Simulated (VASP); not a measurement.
# InP: input slips in a phonon run and what they do

Some phonon runs on InP get a fault in the input on purpose. Which of them show, and how? The starting structure is a measured crystal structure from the Crystallography Open Database.

Method: Kohn-Sham DFT with plane waves and PAW; LDA, in VASP 6.6.1.

## Step 1: The starting structure

The structure is cubic, space group F-43m (No. 216). Conventional cell: a = 5.869 Å, b = 5.869 Å, c = 5.869 Å, α = 90.00°, β = 90.00°, γ = 90.00°. In has 4 P at 2.54 Å nearest. P has 4 In at 2.54 Å nearest. Farther neighbours are not listed.

## Step 2: Reference modes

The cell comes from a relaxation at this level, not shown (49.51 Å³).

File INCAR:

```
SYSTEM = InP
PREC = Accurate
ENCUT = 450
EDIFF = 1E-08
NELM = 100
ISMEAR = 0
SIGMA = 0.03
LREAL = .FALSE.
ALGO = Normal
GGA = CA
NBANDS = 15
LORBIT = 11
LWAVE = .FALSE.
LCHARG = .FALSE.
KPAR = 4
IBRION = 8
LEPSILON = .TRUE.
ISIF = 2
```

File POSCAR:

```
InP
1.0
    0.0000000000      2.9143661100      2.9143661100
    2.9143661100      0.0000000000      2.9143661100
    2.9143661100      2.9143661100      0.0000000000
In P
1 1
Direct
    0.0000000000      0.0000000000      0.0000000000
    0.7500000000      0.7500000000      0.7500000000
```

File KPOINTS:

```
Automatic mesh
0
Gamma
10 10 10
0 0 0
```

PAW data sets: In_d and P (LDA family, release 64).

Launch:

```bash
$ mpirun -np 4 vasp_std
```

The log of the run:

```text
[banner, memory and clock lines left out]
running    4 mpi-ranks, on    1 nodes
 distrk:  each k-point on    1 cores,    4 groups
 distr:  one band on    1 cores,    1 groups

 POSCAR found type information on POSCAR InP
 POSCAR found :  2 types and       2 ions
 LDA part: xc-table for (Slater(with rela. corr.)+CA(PZ))
 , standard interpolation
 POSCAR, INCAR and KPOINTS ok, starting setup
 FFT: planning ... GRIDC
 FFT: planning ... GRID_SOFT
 FFT: planning ... GRID
 WAVECAR not read
 entering main loop
       N       E                     dE             d eps       ncg     rms          rms(c)
DAV:   1     0.106299204816E+03    0.10630E+03   -0.77595E+03  1410   0.122E+03
DAV:   2    -0.278134443658E+01   -0.10908E+03   -0.10431E+03  1529   0.289E+02
DAV:   3    -0.991940081854E+01   -0.71381E+01   -0.71029E+01  1865   0.773E+01
DAV:   4    -0.101084469365E+02   -0.18905E+00   -0.18899E+00  1694   0.137E+01
DAV:   5    -0.101171815033E+02   -0.87346E-02   -0.87343E-02  2190   0.252E+00    0.598E+00
DAV:   6    -0.972268386320E+01    0.39450E+00   -0.61138E-01  2244   0.136E+01    0.357E+00
DAV:   7    -0.967980862727E+01    0.42875E-01   -0.15329E-01  2004   0.332E+00    0.119E+00
DAV:   8    -0.967458199807E+01    0.52266E-02   -0.13989E-02  1913   0.145E+00    0.401E-01
DAV:   9    -0.967433694849E+01    0.24505E-03   -0.11768E-03  1921   0.420E-01    0.182E-01
DAV:  10    -0.967436708954E+01   -0.30141E-04   -0.15498E-04  2192   0.138E-01    0.115E-01
DAV:  11    -0.967437074479E+01   -0.36552E-05   -0.26501E-05  2206   0.818E-02    0.637E-02
DAV:  12    -0.967436842470E+01    0.23201E-05   -0.51414E-06  1837   0.236E-02    0.130E-02
DAV:  13    -0.967436839090E+01    0.33795E-07   -0.36239E-07  1719   0.355E-03    0.111E-02
DAV:  14    -0.967436836070E+01    0.30196E-07   -0.45547E-08  1837   0.324E-03    0.323E-03
DAV:  15    -0.967436834999E+01    0.10712E-07   -0.33840E-08  1697   0.175E-03    0.851E-04
DAV:  16    -0.967436835006E+01   -0.69576E-10   -0.13302E-09   985   0.251E-04
   1 F= -.96743684E+01 E0= -.96743684E+01  d E =-.939260E-15
 Linear response reoptimize wavefunctions to high precision
DAV:   1    -0.967436835009E+01   -0.25921E-10   -0.22282E-10  1167   0.173E-04
 Linear response G [H, r] |phi>, progress :
  Direction:   1
       N       E                     dE             d eps       ncg     rms
RMM:   1    -0.477003685831E+02   -0.47700E+02    0.35670E+02  1828   0.132E+02
RMM:   2    -0.631917665942E+02   -0.15491E+02   -0.17922E+01  2660   0.328E+01
RMM:   3    -0.634955408427E+02   -0.30377E+00   -0.22975E+00  2713   0.119E+01
RMM:   4    -0.635076809268E+02   -0.12140E-01   -0.43514E-01  2754   0.494E+00
RMM:   5    -0.635151087668E+02   -0.74278E-02   -0.12645E-01  2815   0.211E+00
RMM:   6    -0.635163424388E+02   -0.12337E-02   -0.12232E-02  2907   0.753E-01
RMM:   7    -0.635168569733E+02   -0.51453E-03   -0.27289E-03  2922   0.272E-01
RMM:   8    -0.635168531064E+02    0.38669E-05   -0.29079E-04  3066   0.113E-01
RMM:   9    -0.635168720244E+02   -0.18918E-04   -0.13327E-05  2945   0.435E-02
RMM:  10    -0.635168832297E+02   -0.11205E-04    0.33736E-06  3040   0.163E-02
RMM:  11    -0.635168755159E+02    0.77138E-05   -0.10328E-04  2731   0.709E-03
RMM:  12    -0.635168243276E+02    0.51188E-04    0.77877E-05  2482   0.366E-03
RMM:  13    -0.635168861545E+02   -0.61827E-04   -0.12839E-04  2362   0.224E-03
RMM:  14    -0.635168785150E+02    0.76395E-05    0.59244E-07  2281   0.179E-03
RMM:  15    -0.635168767868E+02    0.17282E-05   -0.17767E-05  2074   0.153E-03
RMM:  16    -0.635168765826E+02    0.20426E-06   -0.12430E-06  1855   0.149E-03
RMM:  17    -0.635168767196E+02   -0.13702E-06   -0.77655E-06  1724   0.140E-03
RMM:  18    -0.635168765400E+02    0.17958E-06    0.22433E-06  1628   0.141E-03
 Linear response G [H, r] |phi>, progress :
  Direction:   2
       N       E                     dE             d eps       ncg     rms
RMM:   1    -0.474598996866E+02   -0.47460E+02    0.32872E+02  1819   0.130E+02
RMM:   2    -0.653418712194E+02   -0.17882E+02   -0.17912E+01  2659   0.315E+01
RMM:   3    -0.655676493744E+02   -0.22578E+00   -0.20642E+00  2693   0.114E+01
RMM:   4    -0.655764758425E+02   -0.88265E-02   -0.42339E-01  2764   0.474E+00
RMM:   5    -0.655808266039E+02   -0.43508E-02   -0.10725E-01  2769   0.192E+00
RMM:   6    -0.655814323245E+02   -0.60572E-03   -0.12136E-02  2875   0.727E-01
RMM:   7    -0.655817406375E+02   -0.30831E-03   -0.19691E-03  2845   0.259E-01
RMM:   8    -0.655817736020E+02   -0.32965E-04   -0.30967E-04  3059   0.112E-01
RMM:   9    -0.655817926127E+02   -0.19011E-04   -0.54411E-05  2918   0.422E-02
RMM:  10    -0.655817937316E+02   -0.11190E-05   -0.17836E-06  3014   0.156E-02
RMM:  11    -0.655817954907E+02   -0.17590E-05   -0.46993E-06  2753   0.683E-03
RMM:  12    -0.655817953770E+02    0.11363E-06   -0.21286E-05  2480   0.325E-03
RMM:  13    -0.655817953765E+02    0.48107E-09    0.51948E-08  2347   0.204E-03
 Linear response G [H, r] |phi>, progress :
  Direction:   3
       N       E                     dE             d eps       ncg     rms
RMM:   1    -0.414476062768E+02   -0.41448E+02    0.39279E+02  1786   0.142E+02
RMM:   2    -0.491684029542E+02   -0.77208E+01   -0.94073E+00  2593   0.327E+01
RMM:   3    -0.501022024212E+02   -0.93380E+00   -0.26930E+00  2677   0.121E+01
[...]
RMM:  14    -0.191832065460E+01   -0.37552E-06   -0.59471E-07  6798   0.106E-04    0.597E-05
RMM:  15    -0.191832010775E+01    0.54685E-06   -0.15350E-07  4273   0.753E-05    0.198E-05
RMM:  16    -0.191832042423E+01   -0.31648E-06   -0.17331E-07  2949   0.615E-05    0.567E-06
 change of polarisation eV/A/(eV/A) component  2 :     0.845     3.670     0.392
 dielectric tensor                  component  2 :     3.090    14.416     1.431
 Linear response to external field, progress :
  Direction:   3
       N       E                     dE             d eps       ncg     rms          rms(c)
RMM:   1    -0.132719334633E+01   -0.13272E+01   -0.59757E+00  6431   0.606E+00
RMM:   2    -0.192132984418E+01   -0.59414E+00   -0.67014E-02  9417   0.182E+00    0.186E+00
RMM:   3    -0.187103211732E+01    0.50298E-01   -0.32307E-02  9735   0.120E+00    0.110E+00
RMM:   4    -0.190234567156E+01   -0.31314E-01   -0.35286E-02  9515   0.119E+00    0.241E-01
RMM:   5    -0.191549602959E+01   -0.13150E-01   -0.41438E-03 10016   0.418E-01    0.826E-02
RMM:   6    -0.191750912384E+01   -0.20131E-02   -0.34487E-04  9981   0.153E-01    0.581E-02
RMM:   7    -0.191825052270E+01   -0.74140E-03   -0.22196E-04  9818   0.656E-02    0.111E-02
RMM:   8    -0.191834542374E+01   -0.94901E-04   -0.41978E-05  9846   0.341E-02    0.852E-03
RMM:   9    -0.191834543231E+01   -0.85629E-08    0.12754E-05 11047   0.898E-03    0.443E-03
RMM:  10    -0.191835084448E+01   -0.54122E-05   -0.24780E-06 10479   0.288E-03    0.274E-03
RMM:  11    -0.191832583200E+01    0.25012E-04   -0.24715E-07 10115   0.141E-03    0.406E-04
RMM:  12    -0.191831893772E+01    0.68943E-05    0.63410E-08 10330   0.560E-04    0.526E-04
RMM:  13    -0.191831747002E+01    0.14677E-05    0.35670E-07  9090   0.230E-04    0.132E-04
RMM:  14    -0.191831771109E+01   -0.24107E-06   -0.46775E-07  6822   0.106E-04    0.566E-05
RMM:  15    -0.191831765041E+01    0.60674E-07    0.15980E-07  4329   0.749E-05    0.158E-05
RMM:  16    -0.191831769301E+01   -0.42593E-07   -0.36640E-07  2949   0.611E-05    0.753E-06
 change of polarisation eV/A/(eV/A) component  3 :     0.688     0.629     3.670
 dielectric tensor                  component  3 :     2.514     2.297    14.416
 Linear response DOF=           2
 Linear response progress:
  Degree of freedom:   1/  2
       N       E                     dE             d eps       ncg     rms          rms(c)
RMM:   1    -0.234449112971E+00   -0.23445E+00   -0.65713E-02  6900   0.506E+00
RMM:   2    -0.237151359682E+00   -0.27022E-02   -0.15582E-02  8706   0.110E+00    0.930E-02
RMM:   3    -0.237103501944E+00    0.47858E-04   -0.18805E-03  9542   0.340E-01    0.478E-02
RMM:   4    -0.236914211054E+00    0.18929E-03   -0.23888E-04  9735   0.119E-01    0.239E-02
RMM:   5    -0.236877224623E+00    0.36986E-04   -0.52352E-05 10043   0.427E-02    0.814E-03
RMM:   6    -0.236886937805E+00   -0.97132E-05   -0.67059E-05 10231   0.150E-02    0.233E-03
RMM:   7    -0.236899125930E+00   -0.12188E-04   -0.69388E-05 10203   0.464E-03    0.663E-04
RMM:   8    -0.236890897607E+00    0.82283E-05   -0.10190E-05 10172   0.204E-03    0.344E-04
RMM:   9    -0.236889629478E+00    0.12681E-05   -0.10948E-05 10279   0.935E-04    0.116E-04
RMM:  10    -0.236889304711E+00    0.32477E-06   -0.20618E-06 10144   0.446E-04    0.102E-04
RMM:  11    -0.236889346866E+00   -0.42155E-07   -0.26386E-06 10740   0.237E-04    0.753E-05
RMM:  12    -0.236889124463E+00    0.22240E-06   -0.48439E-07 10654   0.143E-04    0.782E-05
RMM:  13    -0.236889080356E+00    0.44107E-07   -0.10709E-07 10310   0.929E-05    0.211E-05
RMM:  14    -0.236889090592E+00   -0.10235E-07    0.80371E-08 10013   0.692E-05    0.106E-05
[...]
RMM:  20    -0.236889088565E+00    0.80762E-08    0.14984E-07  7116   0.361E-05    0.327E-07
RMM:  21    -0.236889082178E+00    0.63879E-08    0.14922E-07  7027   0.356E-05    0.293E-07
RMM:  22    -0.236889079162E+00    0.30155E-08    0.14377E-07  6576   0.353E-05    0.146E-07
RMM:  23    -0.236889064651E+00    0.14511E-07    0.14290E-07  6496   0.351E-05    0.124E-07
RMM:  24    -0.236889094888E+00   -0.30237E-07    0.14012E-07  6379   0.351E-05    0.137E-07
RMM:  25    -0.236889084851E+00    0.10037E-07    0.13949E-07  6298   0.350E-05    0.155E-07
RMM:  26    -0.236889087209E+00   -0.23576E-08    0.13840E-07  6188   0.350E-05    0.128E-07
RMM:  27    -0.236889062045E+00    0.25164E-07    0.13778E-07  6119   0.349E-05    0.900E-08
 first order change of Fermi-energy   0.18245E-04
 force on displaced ion       1 direction 1 :  -8.250   0.000   0.000
 Born effective charge ion    1 direction 1 :   2.485   0.000   0.000
 Linear response progress:
  Degree of freedom:   2/  2
       N       E                     dE             d eps       ncg     rms          rms(c)
RMM:   1    -0.502428677898E-01   -0.50243E-01    0.34516E-02 10864   0.184E+00
RMM:   2    -0.482513318341E-01    0.19915E-02   -0.30770E-04  8354   0.654E-01    0.153E-01
RMM:   3    -0.488241796086E-01   -0.57285E-03   -0.15805E-03  9478   0.278E-01    0.586E-02
RMM:   4    -0.490694205652E-01   -0.24524E-03   -0.20930E-04  9636   0.104E-01    0.180E-02
RMM:   5    -0.490992079933E-01   -0.29787E-04   -0.24831E-05 10118   0.331E-02    0.110E-02
RMM:   6    -0.490897853459E-01    0.94226E-05   -0.70028E-06  9915   0.111E-02    0.399E-03
RMM:   7    -0.490896000653E-01    0.18528E-06   -0.55802E-07 10015   0.401E-03    0.177E-03
RMM:   8    -0.490922606075E-01   -0.26605E-05    0.84540E-08 10021   0.153E-03    0.424E-04
RMM:   9    -0.490923650448E-01   -0.10444E-06    0.16143E-06 11001   0.519E-04    0.231E-04
RMM:  10    -0.490923878421E-01   -0.22797E-07    0.43391E-07 10390   0.224E-04    0.592E-05
RMM:  11    -0.490924643412E-01   -0.76499E-07   -0.14450E-07 10668   0.939E-05    0.419E-05
RMM:  12    -0.490924807975E-01   -0.16456E-07   -0.22660E-08 10535   0.431E-05    0.451E-05
RMM:  13    -0.490924617027E-01    0.19095E-07   -0.61023E-08  9630   0.261E-05    0.581E-05
RMM:  14    -0.490924481549E-01    0.13548E-07   -0.76799E-08  8869   0.188E-05    0.507E-05
RMM:  15    -0.490924710922E-01   -0.22937E-07   -0.56090E-08  9440   0.175E-05    0.101E-04
RMM:  16    -0.490924736430E-01   -0.25508E-08   -0.56690E-08 10547   0.223E-05    0.648E-05
 first order change of Fermi-energy   0.82902E-04
 force on displaced ion       2 direction 1 :  -8.218  -0.000  -0.000
 Born effective charge ion    2 direction 1 :  -2.552   0.000   0.000
 Born effective charges drift removed
 Linear response finished
```

It took 2.4 min on 4 MPI ranks of AMD EPYC 9R45, shared host; peak memory 1.4 GiB.

Lines that name or quote the potential files are left out of all logs, and their timing lines are given in words.

OUTCAR, selected parts (step 2):

```text
ion  position               nearest neighbor table
   1  0.000  0.000  0.000-   2 2.52   2 2.52   2 2.52   2 2.52
   2  0.750  0.750  0.750-   1 2.52   1 2.52   1 2.52   1 2.52

  LATTYP: Found a face centered cubic cell.
 ALAT       =     5.8287322200

 Subroutine GETGRP returns: Found 24 space group operations
 (whereof 24 operations were pure point group operations)

The static configuration has the point symmetry T_d .

 Found     47 irreducible k-points:

   k-points           NKPTS =     47   k-points in BZ     NKDIM =     47   number of bands    NBANDS=     15

   dimension x,y,z NGX =    30 NGY =   30 NGZ =   30
   dimension x,y,z NGXF=    60 NGYF=   60 NGZF=   60

   ENCUT  =  450.0 eV  33.07 Ry    5.75 a.u.   7.13  7.13  7.13*2*pi/ulx,y,z

   NELECT =      18.0000    total number of electrons

 k-points in reciprocal lattice and weights: Automatic mesh
   0.00000000  0.00000000  0.00000000       0.001
   0.10000000  0.00000000  0.00000000       0.008
   0.20000000  0.00000000  0.00000000       0.008
   0.30000000  0.00000000  0.00000000       0.008
   0.40000000  0.00000000  0.00000000       0.008
   0.50000000  0.00000000  0.00000000       0.004
   0.10000000  0.10000000  0.00000000       0.006
   0.20000000  0.10000000  0.00000000       0.024
   0.30000000  0.10000000  0.00000000       0.024
[...]
-0.30000000  0.40000000  0.20000000       0.024
  -0.30000000  0.50000000  0.20000000       0.012

 average (electrostatic) potential at core
       1 -95.0720       2 -83.8433

  Total       -0.0002221     -0.0002221     -0.0002221      0.0000000      0.0000000      0.0000000
  in kB       -0.0071863     -0.0071863     -0.0071863      0.0000000      0.0000000      0.0000000
  external PRESSURE =      -0.0071863 kB  Pullay stress =       0.0000000 kB

  energy-cutoff  :      450.00
  volume of cell :       49.51
      direct lattice vectors                 reciprocal lattice vectors
     0.000000000  2.914366110  2.914366110    -0.171563895  0.171563895  0.171563895
     2.914366110  0.000000000  2.914366110     0.171563895 -0.171563895  0.171563895
     2.914366110  2.914366110  0.000000000     0.171563895  0.171563895 -0.171563895

 POSITION                                       TOTAL-FORCE (eV/Angst)
 -----------------------------------------------------------------------------------
      0.00000      0.00000      0.00000        -0.000000     -0.000000     -0.000000
      4.37155      4.37155      4.37155         0.000000      0.000000      0.000000
 -----------------------------------------------------------------------------------
    total drift:                                0.000000      0.000000      0.000000

 MACROSCOPIC STATIC DIELECTRIC TENSOR (including local field effects in DFT)
 ------------------------------------------------------
          14.415573    -0.000000    -0.000000
           0.000000    14.415573     0.000000
           0.000000    -0.000000    14.415573
 ------------------------------------------------------

 PIEZOELECTRIC TENSOR (including local field effects)  for field in x, y, z        (C/m^2)
          XX          YY          ZZ          XY          YZ          ZX
  --------------------------------------------------------------------------------
  x    -0.00000     0.00000     0.00000     0.00000     0.83038     0.00000
  y     0.00000     0.00000     0.00000     0.00000     0.00000     0.83038
  z     0.00000     0.00000     0.00000     0.83038     0.00000     0.00000

 BORN EFFECTIVE CHARGES (including local field effects) (in |e|, cummulative output)
 ---------------------------------------------------------------------------------
 ion    1
    1     2.52103     0.00000     0.00000
    2     0.00000     2.52103     0.00000
    3     0.00000     0.00000     2.52103
 ion    2
    1    -2.52103     0.00000     0.00000
    2     0.00000    -2.52103     0.00000
    3     0.00000     0.00000    -2.52103

 Eigenvectors and eigenvalues of the dynamical matrix
 ----------------------------------------------------

   1 f  =    9.077696 THz    57.036847 2PiTHz  302.799352 cm-1    37.542318 meV
             X         Y         Z           dx          dy          dz
      0.000000  0.000000  0.000000    -0.461636    0.000000    0.000000
      4.371549  4.371549  4.371549     0.887070    0.000000    0.000000

   2 f  =    9.077696 THz    57.036847 2PiTHz  302.799352 cm-1    37.542318 meV
             X         Y         Z           dx          dy          dz
      0.000000  0.000000  0.000000     0.000000    0.461636    0.000000
      4.371549  4.371549  4.371549     0.000000   -0.887070    0.000000

   3 f  =    9.077696 THz    57.036847 2PiTHz  302.799352 cm-1    37.542318 meV
             X         Y         Z           dx          dy          dz
      0.000000  0.000000  0.000000     0.000000    0.000000   -0.461636
      4.371549  4.371549  4.371549     0.000000    0.000000    0.887070

   4 f/i=    0.007285 THz     0.045774 2PiTHz    0.243006 cm-1     0.030129 meV
             X         Y         Z           dx          dy          dz
      0.000000  0.000000  0.000000     0.000000   -0.887070    0.000000
      4.371549  4.371549  4.371549     0.000000   -0.461636    0.000000

   5 f/i=    0.007285 THz     0.045774 2PiTHz    0.243006 cm-1     0.030129 meV
             X         Y         Z           dx          dy          dz
      0.000000  0.000000  0.000000     0.000000    0.000000    0.887070
      4.371549  4.371549  4.371549     0.000000    0.000000    0.461636

   6 f/i=    0.007285 THz     0.045774 2PiTHz    0.243006 cm-1     0.030129 meV
             X         Y         Z           dx          dy          dz
      0.000000  0.000000  0.000000    -0.887070    0.000000    0.000000
      4.371549  4.371549  4.371549    -0.461636    0.000000    0.000000

 MACROSCOPIC STATIC DIELECTRIC TENSOR IONIC CONTRIBUTION
 ------------------------------------------------------
           2.821269     0.000000     0.000000
           0.000000     2.821269     0.000000
           0.000000     0.000000     2.821269
 ------------------------------------------------------

 ELASTIC MODULI CONTR FROM IONIC RELAXATION (kBar)
 Direction    XX          YY          ZZ          XY          YZ          ZX
 --------------------------------------------------------------------------------
 XX          -0.0000      0.0000      0.0000     -0.0000      0.0000      0.0000
 YY           0.0000     -0.0000      0.0000     -0.0000     -0.0000     -0.0000
 ZZ           0.0000      0.0000     -0.0000      0.0000     -0.0000      0.0000
 XY          -0.0000     -0.0000      0.0000   -248.7938      0.0000      0.0000
 YZ           0.0000     -0.0000     -0.0000      0.0000   -248.7938      0.0000
 ZX           0.0000     -0.0000      0.0000      0.0000      0.0000   -248.7938
 --------------------------------------------------------------------------------

 PIEZOELECTRIC TENSOR IONIC CONTR  for field in x, y, z        (C/m^2)
          XX          YY          ZZ          XY          YZ          ZX
  --------------------------------------------------------------------------------
  x     0.00000    -0.00000    -0.00000     0.00000    -0.78834     0.00000
  y     0.00000    -0.00000     0.00000     0.00000     0.00000    -0.78834
  z    -0.00000    -0.00000     0.00000    -0.78834     0.00000     0.00000
```

Energies printed during the response cycles are not total energies of the cell.

Reference: the zone-centre mode is T2 302.8 cm⁻¹.

## A fault in the set-up: too coarse a k mesh for the dielectric tensor

The dielectric tensor of the phonon run in step 2 comes from a 10×10×10 mesh. It converges far more slowly with the k mesh than the energy does, because the transitions with the least energy weigh most and often lie in a small part of the zone. VASP doesn't warn of that, so only denser meshes can show it.

The rerun has a denser mesh (without the modes, to save time). Changes to INCAR:

```diff
-KPAR = 4
-IBRION = 8
```

KPOINTS:

```
Automatic mesh
0
Gamma
40 40 40
0 0 0
```

VASP rounds the bands to 16 for these ranks. Before and after:

| run | k mesh | ε∞ xx | Born charge xx of the first In (e) | Born charge xx of the first P (e) | wall time |
| --- | --- | --- | --- | --- | --- |
| first run | 10×10×10 | 14.416 | 2.521 | -2.521 | 2.4 min |
| the same again | 10×10×10 | 14.416 | 2.521 | -2.521 | 63 s (on 32 ranks) |
| test | 15×15×15 | 12.123 | 2.480 | -2.480 | 96 s (on 32 ranks) |
| test | 20×20×20 | 11.669 | 2.474 | -2.474 | 3.5 min (on 32 ranks) |
| test | 30×30×30 | 11.499 | 2.472 | -2.472 | 11 min (on 32 ranks) |
| rerun | 40×40×40 | 11.476 | 2.472 | -2.472 | 62 min |

The last two rows agree within 0.023 in ε∞ and 0.001 e, so these results are converged in this setting to about that. The first run was on 4 MPI ranks of AMD EPYC 9R45 (Zen 5), shared host. The new runs used another build of VASP 6.6.1, and the rerun was on 8 MPI ranks of AMD EPYC (Zen 4) in a virtual machine, shared host.

ε∞ xx goes from 14.416 to 11.476 (-20.4 %). These values supersede the first ones. Other numbers and conclusions above still rest on the first settings, and may be off too.

(Part 1 of 2 ends here.)

[Lines on the potential files, build, host, timing and source positions are cut from VASP's logs without a mark.]

[Logs are printed without paths, hosts, clocks, repeated set-up lines and the standing remarks that a program may print on its own settings, such as how far it seeks lower states.]

[Hosts, paths, dates, database ids (printed as entryN), source tags and the programs' standing remarks are cut or masked in the printed files.]
